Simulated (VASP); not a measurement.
# Ir (P6_3/mmc) in VASP: relaxation of cell and atoms with PBE

Aim: the relaxation of cell and atoms of Ir with PBE.

Everything below comes from runs of VASP 6.6.1. Logs are shortened: lines on timing, memory, paths and dates and some standing lists are left out, and cuts for length are marked.

## 1. The cell of the first run

Symmetry: P6_3/mmc, No. 194, hexagonal system. The conventional cell has a = 2.748 Å, b = 2.748 Å, c = 8.907 Å, α = 90.00°, β = 90.00°, γ = 120.00°. Within 3.6 Å of Ir (site symmetry -3m) lie 12 Ir at 2.73 to 2.75 Å. Ir (site symmetry -6m2) has 12 Ir at 2.73 to 2.75 Å within 3.6 Å.

This isn't the form of Ir at room conditions, which is fcc.

## 2. Relaxation of cell and atoms, PBE

INCAR

```
PREC = Accurate ; ENCUT = 600
EDIFF = 1E-7 ; ISMEAR = 0
SIGMA = 0.1 ; LREAL = F
LASPH = T ; NELM = 60
ALGO = Fast ; ISIF = 3
LWAVE = F ; LCHARG = F
GGA = PE ; IBRION = 2
NSW = 65 ; EDIFFG = -0.01
```

KPOINTS

```
regular mesh
0
Gamma
  18 18 5
```

POSCAR

```
Ir
1.0
    2.7480528853      0.0000000000      0.0000000000
   -1.3740264427      2.3798836096      0.0000000000
    0.0000000000      0.0000000000      8.9067998385
Ir
4
Direct
    0.0000000000      0.0000000000      0.0000000000
    0.3333333333      0.6666666667      0.2500000000
    0.0000000000      0.0000000000      0.5000000000
    0.6666666667      0.3333333333      0.7500000000
```

Potentials or basis: VASP PAW PBE potentials, release 64 (Ir).

The run is started by

```bash
$ cat potpaw_PBE.64/Ir/POTCAR > POTCAR
$ mpirun -np 1 vasp_std > vasp.out
```

OUTCAR:

```text
PREC = Accurate
   ENCUT = 600
   EDIFF = 1E-7
   ISMEAR = 0
   LREAL = F
   LASPH = T
   NELM = 60
   ISIF = 3
   GGA = PE
   IBRION = 2
   NSW = 65
   EDIFFG = -0.01

 ion  position               nearest neighbor table
   1  0.000  0.000  0.000-   2 2.73   4 2.73   4 2.73   2 2.73   4 2.73   2 2.73
   2  0.333  0.667  0.250-   1 2.73   3 2.73   1 2.73   3 2.73   1 2.73   3 2.73
   3  0.000  0.000  0.500-   2 2.73   4 2.73   4 2.73   2 2.73   4 2.73   2 2.73
   4  0.667  0.333  0.750-   1 2.73   3 2.73   1 2.73   3 2.73   1 2.73   3 2.73

  LATTYP: Found a hexagonal cell.
 ALAT       =     2.7480528853
 C/A-ratio  =     3.2411311610

  Lattice vectors:

 A1 = (   2.7480528853,   0.0000000000,   0.0000000000)
 A2 = (  -1.3740264427,   2.3798836096,   0.0000000000)
 A3 = (   0.0000000000,   0.0000000000,   8.9067998385)

Analysis of symmetry for initial positions (statically):
=====================================================================
 Subroutine PRICEL returns:
 Original cell was already a primitive cell.

 Routine SETGRP: Setting up the symmetry group for a
 hexagonal supercell.

 Subroutine GETGRP returns: Found 24 space group operations
 (whereof 12 operations were pure point group operations)
 out of a pool of 24 trial point group operations.

The static configuration has the point symmetry D_3d.
 The point group associated with its full space group is D_6h.

Analysis of symmetry for dynamics (positions and initial velocities):
=====================================================================
 Subroutine PRICEL returns:
 Original cell was already a primitive cell.

 Routine SETGRP: Setting up the symmetry group for a
 hexagonal supercell.

 Subroutine GETGRP returns: Found 24 space group operations
 (whereof 12 operations were pure point group operations)
 out of a pool of 24 trial point group operations.

The dynamic configuration has the point symmetry D_3d.
 The point group associated with its full space group is D_6h.

 Subroutine INISYM returns: Found 24 space group operations
 (whereof 12 operations are pure point group operations),
 and found     1 'primitive' translations

----------------------------------------------------------------------------------------

                                     Primitive cell

  volume of cell :      58.2509

  direct lattice vectors                    reciprocal lattice vectors
     2.748052885  0.000000000  0.000000000     0.363894016  0.210094308  0.000000000
    -1.374026443  2.379883610  0.000000000     0.000000000  0.420188616  0.000000000
     0.000000000  0.000000000  8.906799838     0.000000000  0.000000000  0.112273770

  length of vectors
     2.748052885  2.748052885  8.906799838     0.420188616  0.420188616  0.112273770

  position of ions in fractional coordinates (direct lattice)
     0.000000000  0.000000000  0.000000000
     0.333333333  0.666666667  0.250000000
     0.000000000  0.000000000  0.500000000
     0.666666667  0.333333333  0.750000000

  ion indices of the primitive-cell ions
   primitive index   ion index
                 1           1
                 2           2
                 3           3
                 4           4

----------------------------------------------------------------------------------------

 KPOINTS: regular mesh

Automatic generation of k-mesh.
 Grid dimensions read from file:
 generate k-points for:   18   18    5

 Generating k-lattice:

  Cartesian coordinates                     Fractional coordinates (reciprocal lattice)
     0.020216334  0.011671906  0.000000000     0.055555556  0.000000000  0.000000000
     0.000000000  0.023343812  0.000000000     0.000000000  0.055555556  0.000000000
     0.000000000  0.000000000  0.022454754     0.000000000  0.000000000  0.200000000

  Length of vectors
     0.023343812  0.023343812  0.022454754

  Shift w.r.t. Gamma in fractional coordinates (k-lattice)
     0.000000000  0.000000000  0.000000000

 Subroutine IBZKPT returns following result:
 ===========================================

 Found    111 irreducible k-points:

 Following reciprocal coordinates:
            Coordinates               Weight
  0.000000  0.000000  0.000000      1.000000
  0.055556  0.000000  0.000000      6.000000
  0.111111  0.000000  0.000000      6.000000
  0.166667  0.000000  0.000000      6.000000
  0.222222  0.000000  0.000000      6.000000
  0.277778  0.000000  0.000000      6.000000
[... 16 lines left out ...]
  0.333333  0.111111  0.000000     12.000000
  0.388889  0.111111  0.000000     12.000000
 [... further k-points ...]
   k-points           NKPTS =    111   k-points in BZ     NKDIM =    111   number of bands    NBANDS=     22
   number of dos      NEDOS =    301   number of ions     NIONS =      4
   total plane-waves  NPLWV =  41472
   dimension x,y,z NGX =    24 NGY =   24 NGZ =   72
   dimension x,y,z NGXF=    48 NGYF=   48 NGZF=  144
   ions per type =               4
   NGX,Y,Z   is equivalent  to a cutoff of  14.52, 14.52, 13.44 a.u.
   NGXF,Y,Z  is equivalent  to a cutoff of  29.04, 29.04, 26.88 a.u.
 SYSTEM =  unknown system
   PREC   = accura    normal or accurate (medium, high low for compatibility)
   ISTART =      0    job   : 0-new  1-cont  2-samecut
   ICHARG =      2    charge: 1-file 2-atom 10-const
   ISPIN  =      1    spin polarized calculation?
   LNONCOLLINEAR =      F non collinear calculations
   LSORBIT =      F    spin-orbit coupling
   LASPH  =      T    aspherical Exc in radial PAW
   ENCUT  =  600.0 eV  44.10 Ry    6.64 a.u.   5.49  5.49 17.79*2*pi/ulx,y,z
   NELM   =     60;   NELMIN=  2; NELMDL= -5     # of ELM steps
   EDIFF  = 0.1E-06   stopping-criterion for ELM
   LREAL  =      F    real-space projection
   EDIFFG = -.1E-01   stopping-criterion for IOM
   NSW    =     65    number of steps for IOM
   IBRION =      2    ionic relax: 0-MD 1-quasi-New 2-CG
   NFREE  =      1    steps in history (QN), initial steepest desc. (CG)
   ISIF   =      3    stress and relaxation
   ISYM   =      2    0-nonsym 1-usesym 2-fastsym
   POTIM  = 0.5000    time-step for ionic-motion
   TEBEG  =    0.0;   TEEND  =   0.0 temperature during run
   PSTRESS=    0.0 pullay stress
   NELECT =      36.0000    total number of electrons
   NUPDOWN=      -1.0000    fix difference up-down
   EMIN   =  10.00;   EMAX   =-10.00  energy-range for DOS
   EFERMI =   0.00;   METHOD = LEGACY
   ISMEAR =     0;   SIGMA  =   0.10  broadening in eV -4-tet -1-fermi 0-gaus
   EFERMI_NEDOS =   21; number of points for ismear=-14 and -15
   IALGO  =     68    algorithm
   IMIX   =      4    mixing-type and parameters
     AMIX     =   0.40;   BMIX     =  1.00
     AMIX_MAG =   1.60;   BMIX_MAG =  1.00
  volume/ion in A,a.u.               =      14.56        98.27
  Fermi-wavevector in a.u.,A,eV,Ry     =   1.394467  2.635160 26.457039  1.944538
  Thomas-Fermi vector in A             =   2.518013
   LORBIT       =      0    0 simple, 1 ext, 2 COOP (PROOUT), +10 PAW based schemes
   GGA     = PE    functional components
   LHFCALC =     F    Hartree Fock is set to
   AEXX    =    0.0000 exact exchange contribution
   IVDW    =     0    specifies the selected vdW correction
   LEPSILON=     F    determine dielectric tensor
   LRPA    =     F    only Hartree local field effects (RPA)
 conjugate gradient relaxation of ions
 non-spin polarized calculation
 RMM-DIIS sequential band-by-band and
 Gauss-broadening in eV      SIGMA  =   0.10
  energy-cutoff  :      600.00
  volume of cell :       58.25
 maximum number of plane-waves:      1987
 NGX is ok and might be reduce to    24
   NGX = 11   NGY = 11   NGZ = 35

--------------------------------------- Ionic step        1  -------------------------------------------

 number of electron      35.9999997 magnetization

 Free energy of the ion-electron system (eV)
  ---------------------------------------------------
  ext. energy  EPLUGINS =         0.00000000
  ---------------------------------------------------
  free energy    TOTEN  =       -35.27598212 eV

  energy without entropy =      -35.25984465  energy(sigma->0) =      -35.26791339

------------------------ aborting loop because EDIFF is reached ----------------------------------------

  FORCE on cell =-STRESS in cart. coord.  units (eV):
  Direction    XX          YY          ZZ          XY          YZ          ZX
  --------------------------------------------------------------------------------------
  -------------------------------------------------------------------------------------
  Total       -0.4640557     -0.4640557      0.5813649      0.0000000      0.0000000      0.0000000
  in kB      -12.7637482    -12.7637482     15.9903101      0.0000000      0.0000000      0.0000000
  external PRESSURE =      -3.1790621 kB  Pullay stress =       0.0000000 kB

 VOLUME and BASIS-vectors are now :
 -----------------------------------------------------------------------------
  energy-cutoff  :      600.00
  volume of cell :       58.25
      direct lattice vectors                 reciprocal lattice vectors
     2.748052885  0.000000000  0.000000000     0.363894016  0.210094308  0.000000000
    -1.374026443  2.379883610  0.000000000     0.000000000  0.420188616  0.000000000
     0.000000000  0.000000000  8.906799838     0.000000000  0.000000000  0.112273770

 POSITION                                       TOTAL-FORCE (eV/Angst)
 -----------------------------------------------------------------------------------
      0.00000      0.00000      0.00000         0.000000      0.000000      0.000000
     -0.00000      1.58659      2.22670         0.000000      0.000000      0.000000
      0.00000      0.00000      4.45340         0.000000      0.000000      0.000000
      1.37403      0.79329      6.68010        -0.000000     -0.000000     -0.000000
 -----------------------------------------------------------------------------------
    total drift:                               -0.000000      0.000000      0.000000

  FREE ENERGIE OF THE ION-ELECTRON SYSTEM (eV)
  ---------------------------------------------------
  free  energy   TOTEN  =       -35.2759821221 eV

  energy  without entropy=      -35.2598446545  energy(sigma->0) =      -35.26791339

--------------------------------------- Ionic step        2  -------------------------------------------

 number of electron      36.0000000 magnetization

 E-fermi :  10.0120     XC(G=0): -13.8415

 val. band max:       10.0071710678   @ k =   0.3889   0.1667   0.0000
 cond. band min:      10.0199038956   @ k =   0.2222   0.1667   0.0000
 fundamental gap:      0.0127328278
 Fermi energy:        10.0119743034

 k-point     1 :       0.0000    0.0000    0.0000
  band No.  band energies     occupation
      1      -0.8728      2.00000
      2       1.2565      2.00000
      3       1.2991      2.00000
      4       2.1278      2.00000
      5       5.7217      2.00000
      6       5.7630      2.00000
[... 14 lines left out ...]
     21       9.6582      2.00000
     22       9.6582      2.00000
[... 673 lines left out ...]
 POSITION                                       TOTAL-FORCE (eV/Angst)
 -----------------------------------------------------------------------------------
     -1.37139      2.37531      0.00000        -0.000000     -0.000000     -0.000000
     -0.00000      1.58354      2.23958         0.000000      0.000000      0.000000
     -1.37139      2.37531      4.47916        -0.000000     -0.000000     -0.000000
      1.37139      0.79177      6.71874         0.000000     -0.000000     -0.000000
 -----------------------------------------------------------------------------------
    total drift:                               -0.000000      0.000000      0.000000

  FREE ENERGIE OF THE ION-ELECTRON SYSTEM (eV)
  ---------------------------------------------------
  free  energy   TOTEN  =       -35.2777087811 eV

  energy  without entropy=      -35.2608057296  energy(sigma->0) =      -35.26925726

--------------------------------------- Ionic step        5  -------------------------------------------

 number of electron      35.9999998 magnetization

 Free energy of the ion-electron system (eV)
  ---------------------------------------------------
  ext. energy  EPLUGINS =         0.00000000
  ---------------------------------------------------
  free energy    TOTEN  =       -35.27834257 eV

  energy without entropy =      -35.26166275  energy(sigma->0) =      -35.27000266

 E-fermi :   9.9602     XC(G=0): -13.8228

 val. band max:        9.9594719002   @ k =   0.3889   0.2222   0.2000
 cond. band min:       9.9624733575   @ k =   0.3889   0.1667   0.0000
 fundamental gap:      0.0030014573
 Fermi energy:         9.9601881126

 k-point     1 :       0.0000    0.0000    0.0000
  band No.  band energies     occupation
      1      -0.8928      2.00000
      2       1.2549      2.00000
      3       1.2986      2.00000
      4       2.1220      2.00000
      5       5.7129      2.00000
      6       5.7553      2.00000
[... 14 lines left out ...]
     21       9.6061      2.00000
     22       9.6061      2.00000
[... 597 lines left out ...]
 POSITION                                       TOTAL-FORCE (eV/Angst)
 -----------------------------------------------------------------------------------
      0.00000      0.00000      0.00000        -0.000000      0.000000      0.000000
     -0.00000      1.58255      2.23565         0.000000     -0.000000     -0.000000
      0.00000      0.00000      4.47130        -0.000000      0.000000      0.000000
      1.37053      0.79128      6.70695        -0.000000      0.000000      0.000000
 -----------------------------------------------------------------------------------
    total drift:                               -0.000000      0.000000      0.000000

  FREE ENERGIE OF THE ION-ELECTRON SYSTEM (eV)
  ---------------------------------------------------
  free  energy   TOTEN  =       -35.2783425686 eV

  energy  without entropy=      -35.2616627519  energy(sigma->0) =      -35.27000266

 reached required accuracy - stopping structural energy minimisation
```

It took 21 min on 1 thread of Intel Xeon 8259CL, shared host; peak memory 0.3 GiB.

What came out:

- Free energy: -35.2783 eV
- Relaxed volume: 14.55 Å³/atom
- Relaxed cell: a = 2.741 Å, b = 2.741 Å, c = 8.943 Å, α = 90.00°, β = 90.00°, γ = 120.00°
- Space group after relaxing (to 0.1 Å): P6_3/mmc (No. 194)
- Energy gained by relaxing: 0.6 meV/atom
- Ionic steps: 5
- Pressure after relaxing: 0.0 GPa

The path:
| step | energy change (eV) | largest force (eV/Å) | pressure (GPa) | volume (Å³) |
| --- | --- | --- | --- | --- |
| 1 | 0.0000 | 0.0000 | -0.32 | 58.25 |
| 2 | 0.0002 | 0.0000 | 1.14 | 58.00 |
| 3 | -0.0023 | 0.0000 | 0.36 | 58.13 |
| 4 | -0.0017 | 0.0000 | -1.02 | 58.36 |
| 5 | -0.0024 | 0.0000 | 0.01 | 58.19 |

Final structure:
```
CELL_PARAMETERS angstrom
2.74106 0.00000 0.00000
-1.37053 2.37383 0.00000
0.00000 0.00000 8.94261
ATOMIC_POSITIONS crystal
Ir 0.00000 0.00000 0.00000
Ir 0.33333 0.66667 0.25000
Ir 0.00000 0.00000 0.50000
Ir 0.66667 0.33333 0.75000
```

Caveat: the highest band isn't always empty, so the run may have too few bands; spin-orbit coupling is left out, which moves the levels of the heavy elements.

Follow-up:

The output of the VASP run above holds a warning:

```
Your highest band is occupied at some k-points! Unless you are
performing a calculation for an insulator or semiconductor, without
unoccupied bands, you have included TOO FEW BANDS!! Please increase
the parameter NBANDS in file INCAR to ensure that the highest band
is unoccupied at all k-points. It is always recommended to include
a few unoccupied bands to accelerate the convergence of
molecular-dynamics runs (even for insulators or semiconductors),
since the presence of unoccupied bands improves wavefunction
prediction and helps to suppress 'band-crossings'.
```

With 22 bands the highest one wasn't always empty. A run without an empty band can't tell whether further states should be occupied, and if they should, its results are off.

The run was repeated with this line in the INCAR, and nothing else changed:

```
NBANDS = 31
```

The warning no longer appears.

|  | first run | second run |
| --- | --- | --- |
| energy per atom, σ → 0 (eV) | -8.8175 | -8.8175 |
| relaxed volume per atom (Å³) | 14.55 | 14.55 |
| relaxed length of the first cell vector (Å) | 2.741 | 2.741 |
| relaxed length of the third cell vector (Å) | 8.943 | 8.943 |

Here the values hardly move, which could only be known by checking.

Both runs used VASP 6.6.1, the later one in a build with local bug fixes. The second took 6.5 min on one core of an Intel Xeon 6975P-C, on a shared host.
